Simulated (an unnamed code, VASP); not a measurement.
# PtS2 in two plane-wave programs

Wanted: the spread between two codes on one cell, functional and k mesh. The cell is taken from a series of runs on this material, whose earlier steps may have relaxed, scaled, displaced or heated it; both programs get it as it stands.

Calculated with the unnamed code; plane waves, with VASP 6.6.1 beside it; PBEsol.

### 1. The starting structure

The cell holds 3 atoms: 1 Pt and 2 S. Cell: a = 3.536 Å, b = 3.457 Å, c = 29.504 Å, α = 90.0°, β = 90.0°, γ = 120.8°. Vacuum lies along c.

Coordinates:

```xyz
3
Lattice="3.5358 0.0000 0.0000 -1.7679 2.9703 0.0000 0.0000 0.0000 29.5040" Properties=species:S:1:pos:R:3
Pt    0.0000    0.0000   10.0000
S     0.0000    2.0017   11.2486
S     1.7679    0.9685    8.7514
```

### 2. VASP: zone-centre phonons, PBEsol, pair 1

Second derivatives magnify differences that forces hide, and they need a tight electronic threshold.

Lines of VASP's logs that name or quote its potential files are left out.

Contents of INCAR:

```
SYSTEM = PtS2
PREC = Accurate
ENCUT = 500
EDIFF = 1E-08
NELM = 120
ISMEAR = 0
SIGMA = 0.01
LREAL = .FALSE.
ALGO = Normal
GGA = PS
NBANDS = 17
LASPH = .TRUE.
LORBIT = 11
LWAVE = .FALSE.
LCHARG = .FALSE.
ISIF = 2
LDIPOL = .TRUE.
IDIPOL = 3
DIPOL = 0.5 0.5 0.339
LVHAR = .TRUE.
IBRION = 8
GGA_COMPAT = .FALSE.
EFERMI = MIDGAP
NELMDL = -8
KPAR = 2
```

Contents of POSCAR:

```
PtS2
1.0
    3.5358486852      0.0000000000      0.0000000000
   -1.7679243426      2.9702707416      0.0000000000
    0.0000000000      0.0000000000     29.5040000000
Pt S
1 2
Direct
    0.0000000000      0.0000000000      0.3389370933
    0.3369612456      0.6739224912      0.3812561067
    0.6630387544      0.3260775088      0.2966180799
```

Contents of KPOINTS:

```
Automatic mesh
0
Gamma
9 9 1
0 0 0
```

The projector-augmented-wave data sets are Pt and S (PBE family, release 64).

Command:

```sh
$ mpirun -np 2 vasp_std
```

Numbers of over 12 decimals in the logs are rounded to 6 here.

What it wrote:

```text
[banner, memory and clock lines left out]
running    2 mpi-ranks, on    1 nodes
 distrk:  each k-point on    1 cores,    2 groups
 distr:  one band on    1 cores,    1 groups

 POSCAR found type information on POSCAR PtS
 POSCAR found :  2 types and       3 ions
|                                                                             |
|               ----> ADVICE to this user running VASP <----                  |
|                                                                             |
|     You enforced a specific xc type in the INCAR file but a different       |
|     [... a line on the potential file left out ...]
|     I HOPE YOU KNOW WHAT YOU ARE DOING!                                     |
|                                                                             |

 LDA part: xc-table for (Slater+PW92), standard interpolation
 POSCAR, INCAR and KPOINTS ok, starting setup
 FFT: planning ... GRIDC
 FFT: planning ... GRID_SOFT
 FFT: planning ... GRID
 WAVECAR not read
 entering main loop
       N       E                     dE             d eps       ncg     rms          rms(c)
DAV:   1     0.175518741525E+03    0.17552E+03   -0.68471E+03   850   0.881E+02
DAV:   2     0.113397955825E+01   -0.17438E+03   -0.16364E+03  1420   0.170E+02
DAV:   3    -0.179504531377E+02   -0.19084E+02   -0.18982E+02  1106   0.709E+01
DAV:   4    -0.182793991862E+02   -0.32895E+00   -0.32856E+00  1217   0.112E+01
DAV:   5    -0.182851960877E+02   -0.57969E-02   -0.57960E-02  1197   0.141E+00
DAV:   6    -0.182854302511E+02   -0.23416E-03   -0.23416E-03  1327   0.260E-01
DAV:   7    -0.182854355090E+02   -0.52579E-05   -0.52578E-05  1216   0.308E-02
DAV:   8    -0.182854358097E+02   -0.30079E-06   -0.30076E-06  1345   0.645E-03    0.191E+01
DAV:   9    -0.171391115157E+02    0.11463E+01   -0.70710E+00  1013   0.248E+01    0.116E+01
DAV:  10    -0.170045444278E+02    0.13457E+00   -0.19655E+00   951   0.141E+01    0.439E+00
DAV:  11    -0.169169761915E+02    0.87568E-01   -0.17503E-01  1016   0.443E+00    0.985E-01
DAV:  12    -0.169129361080E+02    0.40401E-02   -0.37831E-02  1139   0.159E+00    0.289E-01
DAV:  13    -0.169131253003E+02   -0.18919E-03   -0.19771E-03  1082   0.309E-01    0.361E-01
DAV:  14    -0.169133045071E+02   -0.17921E-03   -0.11008E-03  1087   0.307E-01    0.390E-01
[...]
DAV:  24    -0.169132189962E+02    0.87180E-05   -0.59064E-06  1156   0.121E-02    0.783E-02
DAV:  25    -0.169132151769E+02    0.38193E-05   -0.56647E-06  1025   0.117E-02    0.453E-02
DAV:  26    -0.169132149360E+02    0.24086E-06   -0.33718E-06  1033   0.888E-03    0.208E-02
DAV:  27    -0.169132158643E+02   -0.92834E-06   -0.98477E-07  1084   0.464E-03    0.805E-03
DAV:  28    -0.169132166615E+02   -0.79711E-06   -0.19234E-07  1100   0.189E-03    0.310E-03
DAV:  29    -0.169132170461E+02   -0.38462E-06   -0.23301E-08   937   0.518E-04    0.241E-03
DAV:  30    -0.169132172325E+02   -0.18639E-06   -0.16587E-08   878   0.520E-04    0.188E-03
DAV:  31    -0.169132172355E+02   -0.30841E-08   -0.19051E-08   923   0.619E-04
   1 F= -.16913217E+02 E0= -.16913217E+02  d E =0.000000E+00
 Linear response reoptimize wavefunctions to high precision
DAV:   1    -0.169132172513E+02   -0.15729E-07   -0.13656E-09   971   0.235E-04
DAV:   2    -0.169132172513E+02   -0.59117E-10   -0.25599E-11   863   0.906E-05
 Linear response DOF=           6
 Linear response progress:
  Degree of freedom:   1/  6
       N       E                     dE             d eps       ncg     rms          rms(c)
RMM:   1    -0.251960117287E+00   -0.25196E+00   -0.25087E-01  1549   0.337E+00
RMM:   2    -0.242190767436E+00    0.97693E-02   -0.88079E-03  1348   0.571E-01    0.248E-01
RMM:   3    -0.241824921246E+00    0.36585E-03   -0.65209E-04  1322   0.153E-01    0.149E-01
RMM:   4    -0.242382200341E+00   -0.55728E-03   -0.10622E-03  1380   0.177E-01    0.276E-02
RMM:   5    -0.242342633676E+00    0.39567E-04   -0.94902E-05  1395   0.609E-02    0.102E-02
RMM:   6    -0.242367710593E+00   -0.25077E-04   -0.37650E-06  1457   0.129E-02    0.183E-03
[...]
Linear response progress:
  Degree of freedom:   2/  6
       N       E                     dE             d eps       ncg     rms          rms(c)
RMM:   1    -0.250538078694E+00   -0.25054E+00   -0.24112E-01  1575   0.338E+00
RMM:   2    -0.241881237355E+00    0.86568E-02   -0.85276E-03  1362   0.564E-01    0.248E-01
RMM:   3    -0.241507259870E+00    0.37398E-03   -0.68286E-04  1336   0.156E-01    0.149E-01
RMM:   4    -0.242089030758E+00   -0.58177E-03   -0.11043E-03  1461   0.180E-01    0.308E-02
RMM:   5    -0.242073639661E+00    0.15391E-04   -0.70827E-05  1496   0.505E-02    0.171E-02
RMM:   6    -0.242064784963E+00    0.88547E-05   -0.31600E-05  1485   0.304E-02    0.533E-03
RMM:   7    -0.242078379328E+00   -0.13594E-04   -0.23637E-06  1501   0.967E-03    0.126E-03
RMM:   8    -0.242064786595E+00    0.13593E-04   -0.12278E-07  1551   0.216E-03    0.825E-04
RMM:   9    -0.242057651227E+00    0.71354E-05   -0.47039E-08  1520   0.118E-03    0.146E-04
RMM:  10    -0.242055967155E+00    0.16841E-05   -0.22036E-09  1537   0.325E-04    0.434E-05
RMM:  11    -0.242056021392E+00   -0.54237E-07   -0.20806E-09  1572   0.748E-05    0.288E-05
RMM:  12    -0.242056150544E+00   -0.12915E-06   -0.94473E-09  1529   0.389E-05    0.191E-05
[...]
RMM:  12    -0.278058148092E+00   -0.74430E-05   -0.91899E-07  1559   0.187E-03    0.235E-04
RMM:  13    -0.278056475457E+00    0.16726E-05    0.16504E-06  1625   0.983E-04    0.122E-04
RMM:  14    -0.278054467150E+00    0.20083E-05    0.91183E-07  1631   0.598E-04    0.915E-05
RMM:  15    -0.278052866960E+00    0.16002E-05    0.58337E-09  1619   0.321E-04    0.588E-05
RMM:  16    -0.278050136515E+00    0.27304E-05    0.39451E-07  1620   0.249E-04    0.339E-05
RMM:  17    -0.278049097944E+00    0.10386E-05    0.40401E-07  1590   0.828E-05    0.137E-05
RMM:  18    -0.278048001823E+00    0.10961E-05   -0.79068E-09  1570   0.493E-05    0.111E-05
RMM:  19    -0.278047719154E+00    0.28267E-06    0.38317E-08  1579   0.275E-05    0.372E-06
RMM:  20    -0.278047632791E+00    0.86363E-07   -0.32506E-09  1582   0.186E-05    0.179E-06
RMM:  21    -0.278047635770E+00   -0.29792E-08    0.84586E-09  1585   0.119E-05    0.194E-06
 first order change of Fermi-energy   0.14196E+00
 force on displaced ion       1 direction 3 :   0.000  -0.010 -18.383
 Linear response progress:
  Degree of freedom:   4/  6
       N       E                     dE             d eps       ncg     rms          rms(c)
RMM:   1    -0.986275070622E-01   -0.98628E-01    0.18774E-02  3392   0.206E+00
RMM:   2    -0.967891184179E-01    0.18384E-02   -0.28588E-03  2316   0.330E-01    0.159E-01
RMM:   3    -0.968896622737E-01   -0.10054E-03   -0.11930E-04  2277   0.698E-02    0.868E-02
RMM:   4    -0.970714683843E-01   -0.18181E-03   -0.47176E-05  2426   0.406E-02    0.111E-02
RMM:   5    -0.970447621166E-01    0.26706E-04   -0.11357E-06  2497   0.896E-03    0.444E-03
RMM:   6    -0.970243082236E-01    0.20454E-04   -0.31189E-07  2503   0.327E-03    0.137E-03
RMM:   7    -0.970316337583E-01   -0.73255E-05   -0.92420E-08  2488   0.119E-03    0.302E-04
RMM:   8    -0.970319742723E-01   -0.34051E-06    0.28003E-08  2544   0.319E-04    0.914E-05
RMM:   9    -0.970318596669E-01    0.11461E-06    0.76169E-08  2549   0.962E-05    0.498E-05
RMM:  10    -0.970318114924E-01    0.48175E-07    0.91212E-08  2474   0.892E-05    0.121E-05
RMM:  11    -0.970318858283E-01   -0.74336E-07    0.53693E-08  2629   0.298E-05    0.693E-06
RMM:  12    -0.970319224543E-01   -0.36626E-07    0.74717E-08  2563   0.208E-05    0.454E-06
RMM:  13    -0.970319428324E-01   -0.20378E-07    0.94522E-08  2444   0.218E-05    0.783E-07
RMM:  14    -0.970319420520E-01    0.78032E-09    0.95996E-08  2557   0.178E-05    0.486E-07
 first order change of Fermi-energy  -0.64575E-03
 force on displaced ion       2 direction 1 :  -9.973   0.003   0.000
 Linear response progress:
  Degree of freedom:   5/  6
       N       E                     dE             d eps       ncg     rms          rms(c)
RMM:   1    -0.979773852871E-01   -0.97977E-01    0.15452E-02  2063   0.205E+00
RMM:   2    -0.960879232488E-01    0.18895E-02   -0.28603E-03  1411   0.329E-01    0.156E-01
RMM:   3    -0.961810085118E-01   -0.93085E-04   -0.11842E-04  1404   0.685E-02    0.852E-02
RMM:   4    -0.963543558651E-01   -0.17335E-03   -0.51752E-05  1487   0.397E-02    0.129E-02
RMM:   5    -0.963414623050E-01    0.12894E-04   -0.69160E-06  1540   0.125E-02    0.684E-03
RMM:   6    -0.963196980577E-01    0.21764E-04   -0.14637E-06  1527   0.593E-03    0.248E-03
RMM:   7    -0.963132978314E-01    0.64002E-05   -0.49114E-08  1550   0.173E-03    0.884E-04
RMM:   8    -0.963191117747E-01   -0.58139E-05   -0.24906E-08  1515   0.940E-04    0.193E-04
RMM:   9    -0.963192906341E-01   -0.17886E-06   -0.18215E-08  1561   0.251E-04    0.824E-05
RMM:  10    -0.963190443878E-01    0.24625E-06   -0.57996E-08  1569   0.791E-05    0.445E-05
RMM:  11    -0.963189951310E-01    0.49257E-07   -0.56028E-08  1510   0.748E-05    0.937E-06
RMM:  12    -0.963190775461E-01   -0.82415E-07   -0.77118E-08  1609   0.262E-05    0.581E-06
RMM:  13    -0.963191009723E-01   -0.23426E-07    0.43485E-09  1508   0.232E-05    0.179E-06
RMM:  14    -0.963191074341E-01   -0.64618E-08    0.40055E-08  1577   0.173E-05    0.148E-06
 first order change of Fermi-energy   0.52989E+00
 force on displaced ion       2 direction 2 :  -0.000 -10.411  -0.082
 Linear response progress:
  Degree of freedom:   6/  6
       N       E                     dE             d eps       ncg     rms          rms(c)
RMM:   1    -0.155018897494E+00   -0.15502E+00   -0.35123E-02  2242   0.209E+00
RMM:   2    -0.139398894304E+00    0.15620E-01   -0.69143E-03  1508   0.514E-01    0.330E-01
RMM:   3    -0.137559108692E+00    0.18398E-02   -0.16472E-02  1580   0.484E-01    0.284E-01
RMM:   4    -0.135233000182E+00    0.23261E-02   -0.22816E-03  1483   0.218E-01    0.126E-01
RMM:   5    -0.135268845063E+00   -0.35845E-04   -0.26989E-04  1514   0.765E-02    0.396E-02
RMM:   6    -0.135454852289E+00   -0.18601E-03   -0.15732E-05  1531   0.213E-02    0.128E-02
RMM:   7    -0.135546468226E+00   -0.91616E-04   -0.39372E-06  1536   0.102E-02    0.465E-03
RMM:   8    -0.135601505142E+00   -0.55037E-04   -0.11637E-06  1542   0.522E-03    0.250E-03
RMM:   9    -0.135657341685E+00   -0.55837E-04   -0.14139E-06  1500   0.427E-03    0.146E-03
RMM:  10    -0.135704392889E+00   -0.47051E-04   -0.14026E-06  1527   0.356E-03    0.791E-04
RMM:  11    -0.135733435025E+00   -0.29042E-04   -0.12209E-06  1590   0.267E-03    0.425E-04
RMM:  12    -0.135734396505E+00   -0.96148E-06   -0.27264E-07  1603   0.580E-04    0.240E-04
RMM:  13    -0.135739041051E+00   -0.46445E-05   -0.12117E-06  1606   0.121E-03    0.144E-04
RMM:  14    -0.135738396875E+00    0.64418E-06   -0.16163E-06  1648   0.517E-04    0.764E-05
[...]
RMM:  20    -0.135733640461E+00    0.21406E-06   -0.42027E-08  1607   0.258E-05    0.244E-06
RMM:  21    -0.135733667977E+00   -0.27516E-07   -0.85513E-08  1590   0.163E-05    0.133E-06
RMM:  22    -0.135733721581E+00   -0.53604E-07   -0.17579E-08  1570   0.161E-05    0.924E-07
RMM:  23    -0.135733753966E+00   -0.32385E-07   -0.71476E-08  1543   0.150E-05    0.709E-07
RMM:  24    -0.135733803308E+00   -0.49342E-07   -0.25735E-08  1566   0.151E-05    0.476E-07
RMM:  25    -0.135733828932E+00   -0.25625E-07   -0.34963E-08  1563   0.149E-05    0.351E-07
RMM:  26    -0.135733852052E+00   -0.23120E-07   -0.29884E-08  1605   0.149E-05    0.183E-07
RMM:  27    -0.135733854692E+00   -0.26396E-08   -0.33452E-08  1592   0.148E-05    0.751E-08
 first order change of Fermi-energy  -0.17696E+00
 force on displaced ion       2 direction 3 :  -0.000  -0.100 -11.735
 Linear response finished
```

Parts of OUTCAR (step 2):

```text
ion  position               nearest neighbor table
   1  0.000  0.000  0.339-   3 2.36   2 2.36   3 2.37   3 2.37   2 2.37   2 2.37
   2  0.337  0.674  0.381-   1 2.36   1 2.37   1 2.37
   3  0.663  0.326  0.297-   1 2.36   1 2.37   1 2.37

  LATTYP: Found a base centered orthorhombic cell.
 ALAT       =     3.5358486852
 B/A-ratio  =     1.6800892833
 C/A-ratio  =     8.3442484752

 Subroutine GETGRP returns: Found  4 space group operations
 (whereof  2 operations were pure point group operations)

The static configuration has the point symmetry C_1h.
 The point group associated with its full space group is C_2h.

 Found     25 irreducible k-points:

   k-points           NKPTS =     25   k-points in BZ     NKDIM =     25   number of bands    NBANDS=     17

   dimension x,y,z NGX =    28 NGY =   28 NGZ =  216
   dimension x,y,z NGXF=    56 NGYF=   56 NGZF=  432

   ENCUT  =  500.0 eV  36.75 Ry    6.06 a.u.   6.45  6.30 53.79*2*pi/ulx,y,z

   NELECT =      22.0000    total number of electrons

 k-points in reciprocal lattice and weights: Automatic mesh
   0.00000000  0.00000000  0.00000000       0.012
   0.11111111 -0.00000000  0.00000000       0.049
   0.22222222 -0.00000000  0.00000000       0.049
   0.33333333 -0.00000000  0.00000000       0.049
   0.44444444 -0.00000000  0.00000000       0.049
   0.00000000  0.11111111  0.00000000       0.025
   0.11111111  0.11111111  0.00000000       0.049
   0.22222222  0.11111111  0.00000000       0.049
   0.33333333  0.11111111  0.00000000       0.049
[...]
0.00000000  0.44444444  0.00000000       0.025
   0.11111111  0.44444444  0.00000000       0.025

 dipolmoment           0.000000      0.000000     -0.000001 electrons x Angstroem

 average (electrostatic) potential at core
       1 -78.1938       2 -95.3472       3 -95.3472

  Total        0.3978255      1.6493604     -0.0884493      0.0000000     -0.0017244      0.0000000
  in kB        2.0569919      8.5281637     -0.4573350      0.0000000     -0.0089162      0.0000000
  external PRESSURE =       3.3759402 kB  Pullay stress =       0.0000000 kB

  energy-cutoff  :      500.00
  volume of cell :      309.86
      direct lattice vectors                 reciprocal lattice vectors
     3.535848685  0.000000000  0.000000000     0.282817532  0.168334823  0.000000000
    -1.767924343  2.970270742  0.000000000     0.000000000  0.336669646  0.000000000
     0.000000000  0.000000000 29.504000000     0.000000000  0.000000000  0.033893709

 POSITION                                       TOTAL-FORCE (eV/Angst)
 -----------------------------------------------------------------------------------
      0.00000      0.00000     10.00000         0.000000      0.000000      0.000000
      0.00000      2.00173     11.24858         0.000000     -0.000699     -0.023660
      1.76792      0.96854      8.75142        -0.000000      0.000699      0.023660
 -----------------------------------------------------------------------------------
    total drift:                               -0.000000      0.000000     -0.000014

 Eigenvectors and eigenvalues of the dynamical matrix
 ----------------------------------------------------

   1 f  =   10.248933 THz    64.395945 2PiTHz  341.867607 cm-1    42.386162 meV
             X         Y         Z           dx          dy          dz
      0.000000  0.000000 10.000000    -0.000000    0.000000    0.000000
      0.000000  2.001732 11.248580     0.000000   -0.029621   -0.706486
      1.767924  0.968538  8.751420     0.000000    0.029621    0.706486

   2 f  =   10.038367 THz    63.072917 2PiTHz  334.843866 cm-1    41.515330 meV
             X         Y         Z           dx          dy          dz
      0.000000  0.000000 10.000000    -0.000000    0.492930    0.063377
      0.000000  2.001732 11.248580     0.000000   -0.608028   -0.082481
      1.767924  0.968538  8.751420     0.000000   -0.608028   -0.082481

   3 f  =    9.841129 THz    61.833638 2PiTHz  328.264735 cm-1    40.699622 meV
             X         Y         Z           dx          dy          dz
      0.000000  0.000000 10.000000    -0.000000   -0.066102    0.483446
      0.000000  2.001732 11.248580     0.000000    0.081397   -0.611825
      1.767924  0.968538  8.751420     0.000000    0.081397   -0.611825

   4 f  =    9.757565 THz    61.308590 2PiTHz  325.477340 cm-1    40.354029 meV
             X         Y         Z           dx          dy          dz
      0.000000  0.000000 10.000000    -0.497516   -0.000000   -0.000000
      0.000000  2.001732 11.248580     0.613383    0.000000    0.000000
      1.767924  0.968538  8.751420     0.613383    0.000000    0.000000

   5 f  =    9.103163 THz    57.196860 2PiTHz  303.648830 cm-1    37.647640 meV
             X         Y         Z           dx          dy          dz
      0.000000  0.000000 10.000000     0.000000   -0.000000   -0.000000
      0.000000  2.001732 11.248580    -0.000000    0.706486   -0.029621
      1.767924  0.968538  8.751420     0.000000   -0.706486    0.029621

   6 f  =    8.965833 THz    56.333992 2PiTHz  299.068009 cm-1    37.079691 meV
             X         Y         Z           dx          dy          dz
      0.000000  0.000000 10.000000     0.000000    0.000000    0.000000
      0.000000  2.001732 11.248580     0.707107    0.000000   -0.000000
      1.767924  0.968538  8.751420    -0.707107   -0.000000   -0.000000

   7 f/i=    0.000572 THz     0.003594 2PiTHz    0.019080 cm-1     0.002366 meV
             X         Y         Z           dx          dy          dz
      0.000000  0.000000 10.000000    -0.000000   -0.867509    0.008139
      0.000000  2.001732 11.248580    -0.000000   -0.351668    0.003293
      1.767924  0.968538  8.751420    -0.000000   -0.351668    0.003293

   8 f/i=    0.001255 THz     0.007886 2PiTHz    0.041867 cm-1     0.005191 meV
             X         Y         Z           dx          dy          dz
      0.000000  0.000000 10.000000     0.867455   -0.000000    0.000000
      0.000000  2.001732 11.248580     0.351797   -0.000000    0.000000
      1.767924  0.968538  8.751420     0.351797   -0.000000    0.000000

   9 f/i=    0.112306 THz     0.705640 2PiTHz    3.746129 cm-1     0.464461 meV
             X         Y         Z           dx          dy          dz
      0.000000  0.000000 10.000000    -0.000000    0.008908    0.873039
      0.000000  2.001732 11.248580    -0.000000    0.002344    0.344755
      1.767924  0.968538  8.751420    -0.000000    0.002344    0.344755

 ELASTIC MODULI CONTR FROM IONIC RELAXATION (kBar)
 Direction    XX          YY          ZZ          XY          YZ          ZX
 --------------------------------------------------------------------------------
 XX        -205.2483   -104.5133   -190.1271     -0.0000     91.4733      0.0000
 YY        -104.5133   -231.2380   -194.6365     -0.0000   -111.3421      0.0000
 ZZ        -190.1271   -194.6365   -229.8744     -0.0000     -2.0444      0.0000
 XY          -0.0000     -0.0000     -0.0000    -54.6127     -0.0000     92.4710
 YZ          91.4733   -111.3421     -2.0444     -0.0000   -180.8581      0.0000
 ZX           0.0000      0.0000      0.0000     92.4710      0.0000   -156.5733
 --------------------------------------------------------------------------------

 vacuum level on the upper side and lower side of the slab         2.152         2.152
```

The gap is read on the k-mesh alone, so it is an upper bound where the band edges lie off the mesh. Energies printed during the response cycles are not total energies of the cell. The PAW data sets were made with PBE, which is usual practice but a small mismatch for other functionals.

### A check: the dipole correction in a response run

The input of VASP's phonon run in step 2 combines linear response (IBRION = 8) with the dipole correction (LDIPOL). VASP doesn't warn of that, but in this version the combination can spoil the modes that move atoms along the normal.

The rerun leaves the dipole correction out. Changes to INCAR:

```diff
-LDIPOL = .TRUE.
-IDIPOL = 3
-DIPOL = 0.5 0.5 0.339
-LVHAR = .TRUE.
-KPAR = 2
+KPAR = 8
```

KPAR shares the k points among the ranks. Before and after:

| run | LDIPOL |
| --- | --- |
| first run | on |
| rerun | off |
| finite displacements | on |

The modes in cm⁻¹, with imaginary ones negative and each column sorted, so that a row need not be the same vibration throughout:

| no. | first run | rerun | finite displacements |
| --- | --- | --- | --- |
| 1 | -3.7 | 0.0 | -0.1 |
| 2 | 0.0 | 0.0 | 0.0 |
| 3 | 0.0 | 0.0 | 0.0 |
| 4 | 299.1 | 299.1 | 299.1 |
| 5 | 303.6 | 303.6 | 303.6 |
| 6 | 325.5 | 325.5 | 325.5 |
| 7 | 328.3 | 325.7 | 325.7 |
| 8 | 334.8 | 334.8 | 334.7 |
| 9 | 341.9 | 341.5 | 341.5 |

Finite displacements (IBRION = 6) are an independent check, and do work with the dipole correction. Row by row, the rerun and that check differ by at most 0.1 cm⁻¹. The first run was on 2 MPI ranks of Intel Xeon Platinum 8375C at 2.90GHz (Ice Lake), shared host. The new runs used another build of VASP 6.6.1, on 8 MPI ranks of AMD EPYC (Zen 3) in a virtual machine, shared host.

Row by row, the first run and the rerun differ by at most 3.8 cm⁻¹. The other numbers above are still those of the first settings.

(Continued in part 2 of 3.)

[Lines on the potential files, build, host, timing and source positions are cut from VASP's logs without a mark.]

[Logs are printed without paths, hosts, clocks, repeated set-up lines and the standing remarks that a program may print on its own settings, such as how far it seeks lower states.]

[Hosts, paths, dates, database ids (printed as entryN), source tags and the programs' standing remarks are cut or masked in the printed files.]

[VASP runs that did not converge can be left out without a line of their own.]
